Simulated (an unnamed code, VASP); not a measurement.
# HfO2: VASP beside the unnamed code, part 2 of 2

Aim: how closely do two programs agree when they are given the same cell, functional and k mesh? The cell is taken from a series of runs on this material, whose earlier steps may have relaxed, scaled, displaced or heated it; both programs get it as it stands.

VASP 6.6.1 and the unnamed code.

So far: The structure; VASP: zone-centre phonons, PBE, pair 1.

### 3. The unnamed code: zone-centre phonons, PBE, pair 1

Level of this step: the unnamed code beside VASP: Kohn-Sham DFT, plane waves, PBE (unnamed code).

The unnamed code runs on its PAW soft_1 files.

The same cell, functional and mesh now go to the unnamed code, which takes its cutoff from its data sets.

Contents of input.yaml:

```yaml
crystal:
  lattice:
    - [3.1493265394, 0.0, 0.0]
    - [-1.5746632697, 2.727396788, 0.0]
    - [0.0, 0.0, 28.7]
  atoms:
    - { symbol: Hf, position: [0.3333333333, 0.6666666667, 0.3484320557] }
    - { symbol: O, position: [0.6666666667, 0.3333333333, 0.3888785203] }
    - { symbol: O, position: [0.6666666667, 0.3333333333, 0.3079855911] }
  periodic: [true, true, false]
kpoints:
  mp_grid: { grid: [12, 12, 1] }
hamiltonian:
  xc: pbe
  pseudopotentials: { kind: paw, paw: { folder: soft_1 } }
scf:
  occupations: { method: fixed }
output:
  eigenvalues: true
phonons:
  method: dfpt
```

Command:

```
$ dft run input.yaml --threads 4 --pin off --max-ram 16384MiB --backend cpu --events-out ev --progress --plain --runs-dir out
```

Numbers of over 12 decimals in the logs are rounded to 6 here.

Output:

```text
Warning: crystal.symmetry: narrowed to the stabiliser of the run's FFT grids — unitary ops 12 → 6. A phonons.method: dfpt run fills in the rows of the dynamical matrix that it does not solve by its symmetry operations, which is exact only for operations that map its FFT grids onto themselves: filled in by any other, the frequencies could depend on the order in which like atoms are typed, or, by more than the grids' own error, on where the crystal sits among the grids' points. Excluded: 6 operations. The run can therefore solve more perturbations, solve them on more k-points, or both, and cost more. [rest of the remark cut]
Engine: dft, aarch64-unknown-linux-gnu
Pseudopotentials: kind: paw
Pseudopotential: Hf, paw, valence charge 26, recommended cutoff 420 eV (normal), soft_1/Hf.paw
Pseudopotential: O, paw, valence charge 6, recommended cutoff 420 eV (normal), soft_1/O.paw
Functional definition: PBE
  parameter kappa = 0.804
  parameter beta = 0.066725
  exchange = pbe_x(kappa = kappa, mu = beta*pi^2/3)
  correlation = pbe_c(beta = beta)
Crystal: 3 atoms, lattice volume = 246.518 Å³
Basis set: ecut = 420 eV, 4799 PW (Γ), exchange–correlation on 48×48×384 points (8 copies of the dense FFT grid, shifted against one another)
Bands: 23, of which v1, the nominal top of the filled ones, is band 19 counted from 1 (18 counted from 0)
Symmetry: 12 space group operations
k-points: 43 of 144 (irreducible under 2 space group operations, time reversal used)
Non-local potential: Hf, projectors of the file, l = 0: 3, l = 1: 2, l = 2: 2, l = 3: 3
Non-local potential: O, projectors of the file, l = 0: 2, l = 1: 2, l = 2: 1
PAW form: soft (Blöchl's): semilocal exchange-correlation on the pseudo side does not see the compensation charge
PAW one-centre angular grid: Hf, 590 points (default); XC on 64 Gauss nodes
PAW one-centre angular grid: O, 110 points (default); XC on 64 Gauss nodes
Initial density: superposition of atomic densities (neutral atoms: chi_scale 0, normalization atom)
Initial wavefunctions: pseudopotential atomic-orbital guess
Functional: x = pbe(κ = 0.804, μ = 0.219515), c = pbe(β = 0.066725)
SCF iter   1: F=—  HF=-16864.306856 eV  |F-HF|=—  |Δ(HF+E_count)|=         —  Δρ=7.49e-2  dr2=1.61e1  ethr=3.10e-3  ⟨swp⟩=7.0  Hψ=5317  notcnv=0  defer=73
preconditioner: auto → Resta (q_TF=auto, 1.998 Å⁻¹)  ε∞=1.6  [insulator: Δε(μ)=5.419 eV  Ē_g=17.645 eV  n_scr=18 (ndim 8)  ℏωp=14.2 eV  f_vac=0.806  ε∞_Penn≈1.6  vacuum switching on, ρ_ref=2.3e-2 e/Å³]
SCF iter   2: F=—  HF=-16861.575521 eV  |F-HF|=—  |Δ(HF+E_count)|=    2.73e0  Δρ=5.90e-2  dr2=6.60e0  ethr=3.10e-3  ⟨swp⟩=5.4  Hψ=3699  notcnv=0  defer=65
SCF iter   3: F=—  HF=-16860.257476 eV  |F-HF|=—  |Δ(HF+E_count)|=    1.32e0  Δρ=1.23e-2  dr2=3.36e-1  ethr=3.10e-3  ⟨swp⟩=4.2  Hψ=2859  notcnv=0  defer=79
SCF iter   4: F=—  HF=-16860.228725 eV  |F-HF|=—  |Δ(HF+E_count)|=   2.88e-2  Δρ=5.41e-3  dr2=9.86e-2  ethr=8.85e-4  ⟨swp⟩=3.8  Hψ=2730  notcnv=0  defer=86
SCF iter   5: F=—  HF=-16860.200028 eV  |F-HF|=—  |Δ(HF+E_count)|=   2.87e-2  Δρ=2.21e-3  dr2=2.08e-2  ethr=2.59e-4  ⟨swp⟩=3.2  Hψ=2235  notcnv=0  defer=86
SCF iter   6: F=—  HF=-16860.195250 eV  |F-HF|=—  |Δ(HF+E_count)|=   4.78e-3  Δρ=4.82e-4  dr2=8.38e-4  ethr=5.46e-5  ⟨swp⟩=3.2  Hψ=1988  notcnv=0  defer=86
SCF iter   7: F=—  HF=-16860.195172 eV  |F-HF|=—  |Δ(HF+E_count)|=   7.77e-5  Δρ=1.16e-4  dr2=1.44e-5  ethr=2.20e-6  ⟨swp⟩=3.3  Hψ=2374  notcnv=0  defer=86
SCF iter   8: F=—  HF=-16860.195188 eV  |F-HF|=—  |Δ(HF+E_count)|=   1.59e-5  Δρ=5.60e-5  dr2=1.56e-5  ethr=3.78e-8  ⟨swp⟩=3.6  Hψ=2494  notcnv=0  defer=86
SCF iter   9: F=—  HF=-16860.195190 eV  |F-HF|=—  |Δ(HF+E_count)|=   2.00e-6  Δρ=1.80e-5  dr2=1.28e-6  ethr=3.78e-8  ⟨swp⟩=2.2  Hψ=1262  notcnv=0  defer=85
SCF iter  10: F=—  HF=-16860.195188 eV  |F-HF|=—  |Δ(HF+E_count)|=   2.36e-6  Δρ=2.07e-6  dr2=6.48e-9  ethr=3.36e-9  ⟨swp⟩=3.0  Hψ=2063  notcnv=0  defer=84
SCF iter  11: F=—  HF=-16860.195188 eV  |F-HF|=—  |Δ(HF+E_count)|=   2.41e-9  Δρ=7.94e-7  dr2=1.95e-9  ethr=1.71e-11  ⟨swp⟩=4.1  Hψ=2853  notcnv=0  defer=84
SCF iter  12: F=—  HF=-16860.195188 eV  |F-HF|=—  |Δ(HF+E_count)|=  5.28e-10  Δρ=2.68e-7  dr2=1.66e-10  ethr=5.14e-12  ⟨swp⟩=2.5  Hψ=1660  notcnv=0  defer=84
SCF iter  13: F=-16860.195188 eV  HF=-16860.195188 eV  |F-HF|=1.82e-11  |Δ(HF+E_count)|=  2.55e-11  Δρ=5.77e-8  dr2=6.73e-12  ethr=1.00e-12  ⟨swp⟩=17.9  Hψ=9754  notcnv=0
SCF 1 converged in 13 iterations: F = -16860.195188 eV  dr2 = 6.73e-12
  greatest PAW one-centre occupation: 0.999 electrons in one spin orbital (limit 2), on the Hf atom at site 0 (counted from 0), in its partial waves of l = 0
DFPT response loops at Γ: preconditioner auto → none (the input reference at scf.mixing.eps_inf says where Resta's filter doesn't serve); β = 0.50; Broyden in place of MSR1
SCF converged after 13 iterations
Free energy (F): -16860.195188 eV
Harris-Foulkes:  -16860.195188 eV  (|F-HF|=1.82e-11)
Internal energy: -16860.195188 eV  (E = F + TS)
E sigma→0 (E₀):  -16860.195188 eV
Fermi energy:    -8.055160 eV
--- Per-component energies (eV) ---
  E_band       = -859.446477
  E_kinetic    = 739.942380
  E_local      = -102310.382936  (includes V_loc(G=0)·N_el)
  E_nonlocal   = 166.934516
  E_hartree    = 50563.682343
  E_xc         = -408.672303
  E_vxc        = -436.068968  (∫ρ·V_xc dr)
  E_paw        = -8023.486448  (= ΣΔE_a)
  E_vpaw       = -147.237609  (= ΣTr[D̂ρ^β])
  E_aug_tail   = 0.001621  (compensation charges beyond the density's cutoff)
  E_ewald      = 42411.785640
  E_smearing   = -0.000000  (= −TS)
  E_closure    = -0.000000  (closes the sum)
  Σ components = -16860.195188   (vs F -16860.195188, Δ=0.00e0)
--- Band table (eV; the first three rows and the last of 43) ---
  k-point 0: bands = [... 15 lower, -11.2047, -9.8318, -9.8318, -8.2407, -4.5942, -2.9385, -2.0718, -2.0718]
  k-point 1: bands = [... 15 lower, -11.1061, -9.9273, -9.9187, -8.1885, -4.4359, -3.1108, -2.0384, -1.7993]
  k-point 2: bands = [... 15 lower, -10.8365, -10.1570, -10.1432, -8.1058, -4.7227, -2.5205, -2.1103, -1.9234]
  k-point 42: bands = [... 15 lower, -11.0866, -10.1559, -9.8377, -8.1554, -6.0817, -2.5322, -1.2902, -0.3433]
--- Phonons (Γ-DFPT): 6 representative perturbations + reference, on 43 of 144 k-points (Σ response iterations 28) ---
  ASR residual: 2.740e-5 → 0.000e0 eV/Å²; symmetrization residual: 3.942e-6 eV/Å²
  The last average, over the group as it would stand without the narrowing to the FFT grids, took up to 1.382e-6 eV/Å² of the zone centre's force constants
  ASR residual per site (eV/Å²): 2.49e-5 1.66e-5 2.74e-5
  Γ frequencies (cm⁻¹): -211.02 -211.02 0.00 0.00 0.00 348.15 348.15 525.78 680.80
  non-analytic LO–TO correction: not included (Born effective charges unavailable; polar crystals: no LO–TO splitting at Γ)
```

The job ended after 49 s (4 threads of Arm Neoverse V2, shared host; peak memory 1.1 GiB).

Reading the cycles: dr2 is the Hartree energy of the density residual (eV), the measure of convergence; HF is the Harris–Foulkes estimate of the energy, which meets the free energy F at convergence.

### 4. Differences

Known differences besides the potentials themselves: fixed occupations in the unnamed code, narrow Gaussian smearing in VASP; the unnamed code cuts the interaction across the vacuum, VASP repeats the sheet with a dipole correction (LDIPOL); the data sets hold 38 valence electrons in the unnamed code (on its PAW soft_1 files) and 22 in VASP; the cutoff is 420 eV in the unnamed code and 600 eV in VASP. Total energies have different zeros and are not compared.

Compared:

```tsv
quantity	unnamed code	VASP	difference
frequency 8 of the sorted lists (cm⁻¹)	525.8	479.9	+45.9
```

That frequency is where the two lists differ most. Here are all the zone-centre modes by rising frequency (cm⁻¹; imaginary ones negative). Three are rigid translations and should lie at zero:

```tsv
program	modes
unnamed code	-211.0, -211.0, 0.0, 0.0, 0.0, 348.1, 348.1, 525.8, 680.8
VASP	-217.6, -217.6, -43.1, 0.0, 0.0, 342.2, 342.2, 479.9, 679.5
```

Not compared: the zone-centre modes one by one (VASP has an acoustic mode far from zero). Where the cell holds vacuum, a pressure given here is an average over it and none of the material.

### 5. The unnamed code: zone-centre phonons, PBE, pair 2

Second derivatives magnify differences that forces hide, and they need a tight electronic threshold.

The cell is taken from a series of runs on this material, whose earlier steps may have relaxed, scaled, displaced or heated it; both programs get it as it stands.

input.yaml, the sections that differ from step 3:

```yaml
crystal:
  lattice:
    - [3.1805079903, 0.0, 0.0]
    - [-1.5902539951, 2.7003928594, 0.0]
    - [0.0, 0.0, 28.7]
  atoms:
    - { symbol: Hf, position: [0.3330536546, 0.6661073092, 0.3484320557] }
    - { symbol: O, position: [0.666806506, 0.333613012, 0.3888800443] }
    - { symbol: O, position: [0.666806506, 0.333613012, 0.3079840672] }
  periodic: [true, true, false]
# kpoints, hamiltonian, scf, output, phonons: as in step 3
```

Output:

```text
[...]
Crystal: 3 atoms, lattice volume = 246.493 Å³
Basis set: ecut = 420 eV, 4787 PW (Γ), exchange–correlation on 48×48×384 points (8 copies of the dense FFT grid, shifted against one another)
Bands: 23, of which v1, the nominal top of the filled ones, is band 19 counted from 1 (18 counted from 0)
Symmetry: 4 space group operations
[...]
k-point 2: bands = [... 15 lower, -10.8968, -10.1802, -10.1439, -8.1028, -4.7112, -2.4807, -2.1080, -2.0374]
  k-point 42: bands = [... 15 lower, -11.0811, -10.1740, -9.7943, -8.1685, -6.0768, -2.5979, -1.2374, -0.3664]
[...]
ASR residual: 1.062e-4 → 0.000e0 eV/Å²; symmetrization residual: 5.962e-6 eV/Å²
[...]
ASR residual per site (eV/Å²): 9.95e-6 1.06e-4 8.49e-5
  Γ frequencies (cm⁻¹): -212.60 -209.42 0.00 0.00 0.00 345.71 350.47 526.02 680.84
[...]
[key lines of the parts left out:]
SCF converged after 12 iterations
Free energy (F): -16860.190839 eV
Fermi energy:    -8.051297 eV
```

The job ended after 68 s (4 threads of Arm Neoverse V2, shared host; peak memory 1.1 GiB).

### 6. VASP: zone-centre phonons, PBE, pair 2

The same cell, functional and mesh now go to VASP, with its own data sets.

Contents of INCAR:

```
SYSTEM = HfO2
PREC = Accurate
ENCUT = 600
EDIFF = 1E-08
NELM = 120
ISMEAR = 0
SIGMA = 0.01
LREAL = .FALSE.
ALGO = Normal
GGA = PE
NBANDS = 17
LASPH = .TRUE.
LORBIT = 11
LWAVE = .FALSE.
LCHARG = .FALSE.
ISIF = 2
LDIPOL = .TRUE.
IDIPOL = 3
DIPOL = 0.5 0.5 0.348
LVHAR = .TRUE.
IBRION = 8
GGA_COMPAT = .FALSE.
EFERMI = MIDGAP
NELMDL = -8
KPAR = 2
```

Contents of POSCAR:

```
HfO2
1.0
    3.1805079903      0.0000000000      0.0000000000
   -1.5902539951      2.7003928594      0.0000000000
    0.0000000000      0.0000000000     28.7000000000
Hf O
1 2
Direct
    0.3330536546      0.6661073092      0.3484320557
    0.6668065060      0.3336130120      0.3888800443
    0.6668065060      0.3336130120      0.3079840672
```

Contents of KPOINTS:

```
Automatic mesh
0
Gamma
12 12 1
0 0 0
```

The projector-augmented-wave data sets are Hf_pv and O (PBE family, release 64).

Command:

```
$ mpirun -np 2 vasp_std
```

Output:

```text
[... set-up lines as in an earlier step ...]
 entering main loop
       N       E                     dE             d eps       ncg     rms          rms(c)
DAV:   1     0.149955735729E+03    0.14996E+03   -0.10827E+04  1806   0.107E+03
DAV:   2    -0.125327727207E+02   -0.16249E+03   -0.15630E+03  2041   0.222E+02
DAV:   3    -0.334207709609E+02   -0.20888E+02   -0.20811E+02  1770   0.835E+01
DAV:   4    -0.338054666484E+02   -0.38470E+00   -0.38345E+00  2231   0.123E+01
[...]
DAV:  27    -0.281200666264E+02   -0.40311E-07    0.24115E-10  1496   0.630E-05    0.219E-05
DAV:  28    -0.281200666437E+02   -0.17301E-07    0.37230E-10  1015   0.354E-05    0.162E-05
DAV:  29    -0.281200666532E+02   -0.94667E-08    0.38617E-10  1129   0.304E-05
   1 F= -.28120067E+02 E0= -.28120067E+02  d E =0.000000E+00
 Linear response reoptimize wavefunctions to high precision
DAV:   1    -0.281200666587E+02   -0.54993E-08    0.42666E-10  1415   0.225E-05
DAV:   2    -0.281200666587E+02   -0.12733E-10    0.43603E-10   998   0.335E-06
 Linear response DOF=           6
 Linear response progress:
[...]
RMM:  14    -0.360712136293E+00   -0.40319E-07   -0.45468E-08  2682   0.364E-05    0.711E-06
RMM:  15    -0.360712121496E+00    0.14797E-07   -0.98858E-09  2711   0.299E-05    0.590E-06
RMM:  16    -0.360712128367E+00   -0.68709E-08   -0.42075E-09  2786   0.424E-05    0.106E-05
 first order change of Fermi-energy   0.10385E-01
 force on displaced ion       2 direction 2 :  -0.000  -1.605  -0.372
 Linear response progress:
  Degree of freedom:   6/  6
       N       E                     dE             d eps       ncg     rms          rms(c)
RMM:   1    -0.415479031392E+00   -0.41548E+00    0.23023E-01  3554   0.400E+00
RMM:   2    -0.389555549483E+00    0.25923E-01   -0.12613E-02  2386   0.769E-01    0.713E-01
RMM:   3    -0.389967916388E+00   -0.41237E-03   -0.71371E-03  2209   0.456E-01    0.463E-01
RMM:   4    -0.390068727764E+00   -0.10081E-03   -0.35117E-03  2227   0.330E-01    0.286E-01
[...]
RMM:  23    -0.390456404507E+00   -0.33915E-07    0.63972E-08  2454   0.291E-05    0.287E-07
RMM:  24    -0.390456416300E+00   -0.11794E-07    0.82245E-08  2454   0.267E-05    0.206E-07
RMM:  25    -0.390456420719E+00   -0.44186E-08    0.86977E-08  2223   0.262E-05    0.137E-07
 first order change of Fermi-energy  -0.24164E+01
 force on displaced ion       2 direction 3 :  -0.000  -0.407 -18.850
 Linear response finished
```

OUTCAR, selected parts (step 6):

```text
  Total       -2.2526477     -1.3680651     -0.4350309     -0.0000000      0.0000000      0.0000000
  in kB      -14.6419368     -8.8922568     -2.8276480     -0.0000000      0.0000000      0.0000000
  external PRESSURE =      -8.7872805 kB  Pullay stress =       0.0000000 kB

 POSITION                                       TOTAL-FORCE (eV/Angst)
 -----------------------------------------------------------------------------------
      0.00000      1.79875     10.00000         0.000000      0.007289      0.000000
      1.59025      0.90089     11.16086        -0.000000     -0.003644     -0.151682
      1.59025      0.90089      8.83914        -0.000000     -0.003644      0.151682
 -----------------------------------------------------------------------------------
    total drift:                                0.000000      0.000041     -0.000128

[... 2 further parts left out ...]
```

### 7. Comparison

What differs besides the data sets and the points named for the pairs above, as far as they apply: the data sets hold 38 valence electrons in the unnamed code (on its PAW soft_1 files) and 22 in VASP. Total energies have different zeros and are not compared.

Compared:

```tsv
quantity	unnamed code	VASP	difference
frequency 8 of the sorted lists (cm⁻¹)	526.0	480.3	+45.7
```

That frequency is where the two lists differ most. Here are all the zone-centre modes by rising frequency (cm⁻¹; imaginary ones negative). Three are rigid translations and should lie at zero:

```tsv
program	modes
unnamed code	-212.6, -209.4, 0.0, 0.0, 0.0, 345.7, 350.5, 526.0, 680.8
VASP	-218.9, -216.2, -42.4, -0.1, 0.0, 339.8, 344.9, 480.3, 679.6
```

Not compared: the zone-centre modes one by one (VASP has an acoustic mode far from zero). Where the cell holds vacuum, a pressure given here is an average over it and none of the material.

### 8. Results

```
difference in frequency 8 of the sorted lists (zone-centre phonons, PBE, pair 1) : 46 cm⁻¹
difference in frequency 8 of the sorted lists (zone-centre phonons, PBE, pair 2) : 46 cm⁻¹
```

What this shows: The difference in frequency 8 of the sorted lists is 46 cm⁻¹ (zone-centre phonons, PBE, pair 1). The data sets hold unlike numbers of valence electrons (38 in the unnamed code and 22 in VASP), so part of the differences may come from the potentials. What causes the difference of the zone-centre phonons, PBE, pair 1 pair stays open here. What causes the difference of the zone-centre phonons, PBE, pair 2 pair stays open here. How closely two codes agree says nothing of how well the functional describes the real material.

### A fault in the set-up: the dipole correction in a response run

The input of VASP's phonon run in step 6 combines linear response (IBRION = 8) with the dipole correction (LDIPOL). VASP doesn't warn of that, but in this version the combination can spoil the modes that move atoms along the normal. The modes show it: a free slab can be moved in any direction at no cost, so three of them must be zero, yet only two lie within 10 cm⁻¹ of zero.

The rerun leaves the dipole correction out. Changes to INCAR:

```diff
-LDIPOL = .TRUE.
-IDIPOL = 3
-DIPOL = 0.5 0.5 0.348
-LVHAR = .TRUE.
-KPAR = 2
+KPAR = 8
```

KPAR shares the k points among the ranks. The runs side by side:

| run | LDIPOL |
| --- | --- |
| first run | on |
| rerun | off |
| finite displacements | on |

The modes in cm⁻¹, with imaginary ones negative and each column sorted, so that a row need not be the same vibration throughout:

| no. | first run | rerun | finite displacements | unnamed code, unchanged |
| --- | --- | --- | --- | --- |
| 1 | -218.9 | -218.9 | -219.2 | -212.6 |
| 2 | -216.2 | -215.9 | -215.9 | -209.4 |
| 3 | -42.4 | -0.1 | 0.0 | 0.0 |
| 4 | -0.1 | 0.0 | 0.0 | 0.0 |
| 5 | 0.0 | 0.1 | 0.0 | 0.0 |
| 6 | 339.8 | 339.8 | 339.9 | 345.7 |
| 7 | 344.9 | 344.9 | 344.9 | 350.5 |
| 8 | 480.3 | 518.0 | 523.6 | 526.0 |
| 9 | 679.6 | 679.0 | 679.1 | 680.8 |

Finite displacements (IBRION = 6) are an independent check, and do work with the dipole correction. Row by row, the rerun and that check differ by at most 5.7 cm⁻¹. Differences are taken before rounding. The first run was on 2 MPI ranks of Intel Xeon 6975P-C (Granite Rapids), shared host. The new runs used another build of VASP 6.6.1, on 8 MPI ranks of AMD EPYC (Zen 3) in a virtual machine, shared host.

Other runs of this study shared this setting, and were rerun too (modes are numbered from the lowest):

| run | quantity | first | rerun |
| --- | --- | --- | --- |
| PBE phonon run, first cell vector 3.149 Å | mode 3 (cm⁻¹) | -43.1 | 0.0 |
|  | mode 8 (cm⁻¹) | 479.9 | 517.7 |

Row by row, the first run and the rerun differ most at no. 3 (-42.4 against -0.1 cm⁻¹) and no. 8 (480.3 against 518.0 cm⁻¹). Row by row, the rerun and the unnamed code differ most at no. 2 (-215.9 against -209.4 cm⁻¹) and no. 8 (518.0 against 526.0 cm⁻¹). The new values replace the first ones. The other numbers above are still those of the first settings.

[Lines on the potential files, build, host, timing and source positions are cut from VASP's logs without a mark.]

[Logs are printed without paths, hosts, clocks, repeated set-up lines and the standing remarks that a program may print on its own settings, such as how far it seeks lower states.]

[Hosts, paths, dates, database ids (printed as entryN), source tags and the programs' standing remarks are cut or masked in the printed files.]

[VASP runs that did not converge can be left out without a line of their own.]
